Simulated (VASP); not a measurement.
## SrHfO3: excitons from the Bethe-Salpeter equation

Aim: the optical spectrum of SrHfO3 with the electron-hole interaction. The cell has space group Pm-3m. The start is a cell from a database of measured crystal structures.

Method: LDA; plane waves and PAW (Hf_pv, Sr_sv, O), in the first sound run; inputs show where later runs differ, in VASP 6.6.1.

This is a report of a sequence of runs, with most program output left out.

## (1) The structure

Symmetry: Pm-3m, No. 221, cubic system. The conventional cell has a = 4.114 Å, b = 4.114 Å, c = 4.114 Å, α = 90.00°, β = 90.00°, γ = 90.00°. Hf has 6 O at 2.06 Å nearest. Nearest to Sr lie 12 O at 2.91 Å. Nearest to O lie 2 Hf at 2.06 Å and 4 Sr at 2.91 Å. Farther neighbours and most contacts between anions are not listed.

As a file:

```xyz
5
Lattice="4.1138 0.0000 0.0000 0.0000 4.1138 0.0000 0.0000 0.0000 4.1138" Properties=species:S:1:pos:R:3 pbc="T T T"
Hf    0.0000    0.0000    0.0000
Sr    2.0569    2.0569    2.0569
O     2.0569    0.0000    0.0000
O     0.0000    2.0569    0.0000
O     0.0000    0.0000    2.0569
```

## (2) Relaxation

The atoms are relaxed first inside the given cell, which is kept (ISIF = 2), since band edges depend on the positions.

Contents of INCAR:

```
SYSTEM = SrHfO3
PREC = Accurate
ENCUT = 520
EDIFF = 1E-06
NELM = 100
ISMEAR = 0
SIGMA = 0.05
LREAL = .FALSE.
ALGO = Normal
GGA = CA
NBANDS = 25
LASPH = .TRUE.
LWAVE = .FALSE.
LCHARG = .FALSE.
KPAR = 8
IBRION = 2
NSW = 60
ISIF = 2
EDIFFG = -0.01
```

Contents of POSCAR:

```
SrHfO3
1.0
    4.1138000000      0.0000000000      0.0000000000
    0.0000000000      4.1138000000      0.0000000000
    0.0000000000      0.0000000000      4.1138000000
Hf Sr O
1 1 3
Direct
    0.0000000000      0.0000000000      0.0000000000
    0.5000000000      0.5000000000      0.5000000000
    0.5000000000      0.0000000000      0.0000000000
    0.0000000000      0.5000000000      0.0000000000
    0.0000000000      0.0000000000      0.5000000000
```

Contents of KPOINTS:

```
Automatic mesh
0
Gamma
5 5 5
0 0 0
```

Potentials, in the order of the species: Hf_pv, Sr_sv and O (PBE family, release 64).

Started as:

```sh
$ mpirun -np 8 vasp_std
```

Wall time 8.2 s (8 MPI ranks of AMD EPYC 7R43, shared host); peak memory 1.1 GiB; 54 s of CPU time.

Harder data sets than Hf_pv exist (the GW ones), and pressures, volumes and forces can shift noticeably with them. The PAW data sets were made with PBE, though LDA sets exist; this is a small mismatch. The run keeps the 48 symmetry operations of its start, so it cannot find a distortion of lower symmetry.

The forces vanish from the start, and no atom moves.

This step gave:

- free energy (TOTEN): -47.30 eV
- Fermi energy: 2.254 eV
- pressure: -6.334 GPa

The forces stay under 1e-4 eV/Å.

## (3) Ground state

This step: LDA; plane waves and PAW (Hf_sv_GW, Sr_sv_GW, O_GW) (VASP 6.6.1).

The orbitals come from a self-consistent LDA run with a tight EDIFF and a narrow smearing. KPOINTS_OPT adds the bands along a path, which shows whether the mesh holds the band edges.

Contents of INCAR:

```
SYSTEM = SrHfO3
PREC = Accurate
ENCUT = 440
EDIFF = 1E-08
NELM = 100
ISMEAR = 0
SIGMA = 0.01
LREAL = .FALSE.
ALGO = Normal
GGA = CA
NBANDS = 26
LASPH = .TRUE.
LORBIT = 11
LWAVE = .TRUE.
LCHARG = .FALSE.
KPAR = 8
```

POSCAR is that of step 2.

Contents of KPOINTS:

```
Automatic mesh
0
Gamma
6 6 6
0 0 0
```

Contents of KPOINTS_OPT:

```
Line mode
12
Line-mode
Reciprocal
  0.00000000   0.00000000   0.00000000 GAMMA
  0.00000000   0.50000000   0.00000000 X

  0.00000000   0.50000000   0.00000000 X
  0.50000000   0.50000000   0.00000000 M

  0.50000000   0.50000000   0.00000000 M
  0.00000000   0.00000000   0.00000000 GAMMA

  0.00000000   0.00000000   0.00000000 GAMMA
  0.50000000   0.50000000   0.50000000 R

  0.50000000   0.50000000   0.50000000 R
  0.00000000   0.50000000   0.00000000 X

  0.50000000   0.50000000   0.00000000 M
  0.50000000   0.50000000   0.50000000 R
```

The projector-augmented-wave data sets are Hf_sv_GW, Sr_sv_GW and O_GW (LDA family, release 64).

Started as:

```sh
$ mpirun -np 8 vasp_std
```

Run time: 31 s. Hardware: 8 MPI ranks; peak memory 1.3 GiB; 3.7 min of CPU time.

This step gave:

```yaml
free_energy_toten: -54.5863 eV
fermi_energy: 4.145 eV
pressure: -7.940 GPa
least_gap_on_mesh_and_path: 3.620 eV
least_direct_gap_on_mesh_and_path: 3.852 eV
```

The highest empty bands on the path are converged less tightly, to about 0.1 eV. The electronic bands at the labelled points (eV, zero at the valence-band top; v1 is the highest filled band, c1 the lowest empty one):

```
          point     v4     v3     v2     v1    c1    c2    c3    c4
              Γ  -1.00  -0.23  -0.23  -0.23  3.62  3.62  3.62  4.48
0.55 of the way  -1.59  -1.41  -0.38  -0.38  3.91  5.13  5.13  5.63
              X  -2.04  -1.68  -0.43  -0.43  4.18  6.39  6.50  6.50
0.45 of the way  -1.72  -1.29  -0.70  -0.64  5.18  6.34  6.44  7.14
              M  -1.43  -1.43  -0.89  -0.07  6.43  6.43  6.70  6.93
0.55 of the way  -1.49  -1.19  -0.70  -0.57  4.89  4.93  5.12  6.13
              Γ  -1.00  -0.23  -0.23  -0.23  3.62  3.62  3.62  4.48
0.55 of the way  -2.76  -0.76  -0.76  -0.45  5.74  5.74  5.99  6.82
              R  -3.53   0.00   0.00   0.00  6.15  6.15  6.15  8.13
0.55 of the way  -2.21  -0.88  -0.80  -0.53  5.70  6.28  6.69  7.42
              X  -2.04  -1.68  -0.43  -0.43  4.18  6.39  6.50  6.50
      jump to M  -1.43  -1.43  -0.89  -0.07  6.43  6.43  6.70  6.93
0.55 of the way  -2.82  -0.48  -0.48  -0.03  6.39  6.47  6.47  7.59
              R  -3.53   0.00   0.00   0.00  6.15  6.15  6.15  8.14
```

Of the projections kept (Hf, Sr, O), the largest for each band there; the rest of the weight can lie on other orbitals:

```
point      v4      v3      v2      v1       c1       c2       c3       c4
    Γ  O 0.97  O 0.92  O 0.92  O 0.92  Hf 0.83  Hf 0.83  Hf 0.83  Sr 0.70
    X  O 0.87  O 0.88  O 0.91  O 0.91  Hf 0.98  Sr 0.79  Hf 0.73  Hf 0.73
    M  O 0.93  O 0.93  O 0.89  O 0.98  Hf 0.61  Hf 0.61  Sr 0.70  Sr 0.72
    Γ  O 0.97  O 0.92  O 0.92  O 0.92  Hf 0.83  Hf 0.83  Hf 0.83  Sr 0.70
    R  O 0.73  O 0.99  O 0.99  O 0.99  Sr 0.88  Sr 0.88  Sr 0.88  Hf 0.75
    X  O 0.87  O 0.88  O 0.91  O 0.91  Hf 0.98  Sr 0.79  Hf 0.73  Hf 0.73
```

The cell has a gap of 3.62 eV on mesh and path and a pressure of -7.9 GPa, which holds the misfit of the given cell and coordinates with this functional, and any error of cutoff, mesh and data sets. Spin-orbit coupling is left out, which can shift or reorder these edges.

## (4) Empty bands

The next step needs empty bands that the ground-state run didn't converge, so the Hamiltonian is diagonalised exactly for NBANDS bands, in a single step. LOPTICS writes the k-derivatives of the orbitals (WAVEDER), which give the long-wavelength limit of the screening.

Contents of INCAR:

```
SYSTEM = SrHfO3
PREC = Accurate
ENCUT = 440
ISMEAR = 0
SIGMA = 0.01
LREAL = .FALSE.
GGA = CA
NBANDS = 160
LASPH = .TRUE.
ALGO = Exact
NELM = 1
LWAVE = .TRUE.
LCHARG = .FALSE.
LOPTICS = .TRUE.
NEDOS = 1000
CSHIFT = 0.1
```

POSCAR is that of step 3.

KPOINTS is that of step 3.

Started as:

```sh
$ mpirun -np 8 vasp_std
```

Wall time 50 s (8 MPI ranks); peak memory 1.9 GiB.

The gap is read at the computed k points alone, so it is an upper bound if they miss the band edges.

This step gave:

* gap on the k-mesh: 3.620 eV
* least direct gap on the k-mesh: 3.852 eV

WAVECAR now holds 160 bands for 40 electrons. Its independent-particle dielectric tensor has xx, yy, zz = 4.6, 4.6, 4.6 on this mesh, which isn't tested for convergence in mesh or bands and lacks local fields.

## (5) evGW0

This step: evGW0 on LDA; plane waves and PAW (Hf_sv_GW, Sr_sv_GW, O_GW) (VASP 6.6.1).

The lowest NBANDSGW levels in G are updated for four passes while W stays fixed, so the result depends less on the starting levels. LWAVE keeps the quasiparticle levels in WAVECAR, and the W files hold the screened interaction for the next step.

Contents of INCAR:

```
SYSTEM = SrHfO3
PREC = Accurate
ENCUT = 440
ISMEAR = 0
SIGMA = 0.01
LREAL = .FALSE.
GGA = CA
NBANDS = 160
LASPH = .TRUE.
ALGO = EVGW0
NELMGW = 4
ENCUTGW = 100
NOMEGA = 48
PRECFOCK = Fast
NBANDSGW = 32
LWAVE = .TRUE.
LCHARG = .FALSE.
```

POSCAR is that of step 4.

KPOINTS is that of step 4.

Started as:

```sh
$ mpirun -np 8 vasp_std
```

Wall time 54 min (8 MPI ranks); peak memory 3.4 GiB.

Numbers from this step:

```yaml
quasiparticle_gap_on_the_mesh: 5.862 eV
smallest_direct_quasiparticle_gap_on_the_mesh: 6.174 eV
gap_of_the_starting_orbitals_on_the_mesh: 3.620 eV
```

QP gap by iteration, by row:

```
iteration  gap (eV)  direct gap (eV)
        1      5.51            5.801
        2     5.806            6.114
        3     5.854            6.165
        4     5.862            6.174
```

GW takes the gap from 3.620 to 5.862 eV. The last pass still moved it by +8 meV. Spin-orbit coupling is left out. The value holds for 160 bands, ENCUTGW = 100 eV and this mesh, and isn't shown to be converged in them.

## (6) BSE, Tamm-Dancoff

This step: BSE on evGW0 on LDA; plane waves and PAW (Hf_sv_GW, Sr_sv_GW, O_GW) (VASP 6.6.1).

The Bethe-Salpeter equation adds the screened attraction of electron and hole to the quasiparticle pairs; ANTIRES = 0 leaves out the coupling to antiresonant pairs.

Contents of INCAR:

```
SYSTEM = SrHfO3
PREC = Accurate
ENCUT = 440
ISMEAR = 0
SIGMA = 0.01
LREAL = .FALSE.
GGA = CA
NBANDS = 160
LASPH = .TRUE.
ALGO = BSE
NBANDSO = 6
NBANDSV = 4
OMEGAMAX = 25
NEDOS = 1000
CSHIFT = 0.1
PRECFOCK = Fast
LWAVE = .FALSE.
LCHARG = .FALSE.
ENCUTGW = 100
ANTIRES = 0
```

POSCAR is that of step 5.

KPOINTS is that of step 5.

Started as:

```sh
$ mpirun -np 8 vasp_std
```

It took 95 s on 8 MPI ranks; peak memory 4.7 GiB; 13 min of CPU time.

This step gave:

| Property | Result |
| --- | --- |
| lowest excitation | 5.732 eV |
| direct gap less the lowest excitation | 0.4427 eV |

The imaginary dielectric function, xx has structure finer than the step of the table below, so its rows give means over 1 eV, whole bins alone (the curve runs from 0 to 25 eV). Peaks (eV: height): 6.6: 4.25, 7.3: 9.16, 7.9: 6.52, 8.3: 7.51.

From 6 filled and 4 empty bands alone, without any pair above OMEGAMAX = 25 eV, so strength is missing wherever others contribute; lines are broadened by CSHIFT, which also makes the tail under the first line. Table of imaginary dielectric function, xx by photon energy; means over each step:

```
photon energy (eV)  imaginary dielectric function, xx
                 1                            0.00564
                 2                             0.0128
                 3                             0.0244
                 4                             0.0493
                 5                              0.164
                 6                               1.97
                 7                               5.92
                 8                               5.62
                 9                               1.82
                10                              0.926
                11                              0.422
                12                              0.364
                13                             0.0830
                14                             0.0307
                15                             0.0123
                16                            0.00850
                17                            0.00636
                18                            0.00494
                19                            0.00396
                20                            0.00321
                21                            0.00267
                22                            0.00224
                23                            0.00190
                24                            0.00162
```

Some of the lowest 40 states alone, with states under 2.5 meV apart joined, scaled to the strongest line shown. Exciton lines, with heights relative to the strongest:

```
position (eV)  lines merged  oscillator strength
        5.733             6                   60
        5.765             3                  0.0
        5.986             6                   57
        6.020             6                  0.0
        6.237             3                   31
        6.364             3                  0.0
        6.369             3                  100
        6.447             6                  0.0
        6.483             2                  0.0
        6.488             1                  0.0
```

The lowest excitation lies at 5.732 eV, -443 meV against the direct gap of these orbitals. No second mesh in this session tests these energies, peaks and heights.

## (7) Triplet excitons

This step: BSE on evGW0 on LDA, triplet excitons; plane waves and PAW (Hf_sv_GW, Sr_sv_GW, O_GW) (VASP 6.6.1).

Without the local-field term (LHARTREE = .FALSE.), which is the exchange between electron and hole, the same equation gives the triplet excitons, which light can't excite.

INCAR: that of step 6 with these lines changed.

```diff
@@ -20 +20,2 @@
 ANTIRES = 0
+LHARTREE = .FALSE.
```

POSCAR is that of step 6.

KPOINTS is that of step 6.

Started as:

```sh
$ mpirun -np 8 vasp_std
```

Wall time 70 s (8 MPI ranks); peak memory 4.7 GiB.

This step gave:

* lowest excitation: 5.725 eV
* direct gap less the lowest excitation: 0.4491 eV

The lowest excitation lies at 5.725 eV, -6 meV against the Tamm-Dancoff singlet.

## (8) BSE, full coupling

This step: BSE on evGW0 on LDA, BSE, full coupling; plane waves and PAW (Hf_sv_GW, Sr_sv_GW, O_GW) (VASP 6.6.1).

ANTIRES = 2 tests the Tamm-Dancoff approximation.

INCAR: that of step 7 with these lines changed.

```diff
@@ -19,3 +19,2 @@
 ENCUTGW = 100
-ANTIRES = 0
-LHARTREE = .FALSE.
+ANTIRES = 2
```

POSCAR is that of step 7.

KPOINTS is that of step 7.

Started as:

```sh
$ mpirun -np 8 vasp_std
```

Run time: 3.4 min. Hardware: 8 MPI ranks; peak memory 5.8 GiB; 27 min of CPU time.

Numbers from this step:

```
lowest excitation                     : 5.732 eV
direct gap less the lowest excitation : 0.4427 eV
```

The imaginary dielectric function, xx has structure finer than the step of the table below, so its rows give means over 1 eV, whole bins alone (the curve runs from 0 to 25 eV). Peaks (eV: height): 6.6: 4.22, 7.3: 9.11, 7.9: 6.49, 8.3: 7.47.

From 6 filled and 4 empty bands alone, without any pair above OMEGAMAX = 25 eV, so strength is missing wherever others contribute; lines are broadened by CSHIFT, which also makes the tail under the first line. Imaginary dielectric function, xx against photon energy; means over each step:

```
photon energy (eV)  imaginary dielectric function, xx
                 1                            0.00562
                 2                             0.0128
                 3                             0.0243
                 4                             0.0491
                 5                              0.164
                 6                               1.96
                 7                               5.89
                 8                               5.59
                 9                               1.81
                10                              0.929
                11                              0.425
                12                              0.366
                13                             0.0831
                14                             0.0307
                15                             0.0122
                16                            0.00849
                17                            0.00634
                18                            0.00493
                19                            0.00393
                20                            0.00320
                21                            0.00265
                22                            0.00223
                23                            0.00190
                24                            0.00162
```

## A fault in the set-up: too few frequencies

The frequency grid of the run of step 5 drew no warning, which doesn't mean that it is fine enough. The input set NOMEGA = 48 and nothing else about the grid, which reaches 261 eV with a spacing of 1.42 eV near 10 eV. A coarse grid also brings a wide broadening, because the default CSHIFT goes as OMEGAMAX/NOMEGA, and that shifts the quasiparticle levels.

The cure is more frequencies, with the end of the grid's dense part (OMEGAMAX) set by hand. CSHIFT is fixed as well, or the broadening would change with every grid. After a fresh ground state and empty bands, the GW step runs with these changes:

```diff
-NOMEGA = 48
+NOMEGA = 384
+MAXMEM = 1400
+OMEGAMAX = 30
+CSHIFT = 0.2
```

MAXMEM only caps each rank's memory. The series that tests it:

| run | NOMEGA | OMEGAMAX (eV) | CSHIFT (eV) | spacing near 10 eV (eV) | gap (eV) | wall time |
| --- | --- | --- | --- | --- | --- | --- |
| first run | 48 | default | default | 1.42 | 5.862 | 54 min |
| the same again | 48 | default | default | 1.42 | 5.862 | 18 min |
| test | 192 | 30 | 0.4 | 0.30 | 5.741 | 20 min |
| test | 192 | 30 | 0.2 | 0.30 | 5.723 | 20 min |
| rerun | 384 | 30 | 0.2 | 0.15 | 5.719 | 23 min |

Doubling the grid from 192 to 384 points moves the gap by 4 meV. Halving the broadening from 0.4 to 0.2 eV moves it by 18 meV. That leaves about 0.02 eV of doubt from the frequency integration. The first run was on 8 MPI ranks of AMD EPYC 7R43 (Zen 3), shared host. The new runs used another build of VASP 6.6.1, on 32 MPI ranks of AMD EPYC (Zen 4) in a virtual machine, shared host.

The Bethe-Salpeter steps read the quasiparticle levels and the screening, so they were run again on the new ones:

| step | lowest excitation, first (eV) | rerun (eV) | below the direct gap, first (eV) | below it, rerun (eV) | wall time |
| --- | --- | --- | --- | --- | --- |
| BSE, Tamm-Dancoff | 5.732 | 5.591 | 0.443 | 0.437 | 95 s → 27 s |
| triplet excitons | 5.725 | 5.585 | 0.449 | 0.443 | 70 s → 21 s |
| BSE, full coupling | 5.732 | 5.591 | 0.443 | 0.437 | 3.4 min → 53 s |

The quasiparticle gap on this mesh is 5.72 eV, not 5.86 eV: the first grid put it 0.14 eV (2 %) too high. The GW correction to the starting gap is +2.10 eV in place of +2.24 eV. The smallest direct gap goes from 6.17 to 6.03 eV. Any other number above that rests on the quasiparticle levels is still that of the coarse grid. Convergence in the bands, the response cutoff and the k mesh is a separate matter, which this test doesn't settle.

(Continued in part 2 of 2.)

[Lines on the potential files, build, host, timing and source positions are cut from VASP's logs without a mark.]

[Logs are printed without paths, hosts, clocks, repeated set-up lines and the standing remarks that a program may print on its own settings, such as how far it seeks lower states.]

[Hosts, paths, dates, database ids (printed as entryN), source tags and the programs' standing remarks are cut or masked in the printed files.]

[Pressures printed for these runs are not shown converged in the cutoff: they can be off by several GPa and have the wrong sign.]

[In band tables of VASP the shares of atoms and orbitals are scaled to a sum of 1 inside the atoms' spheres.]
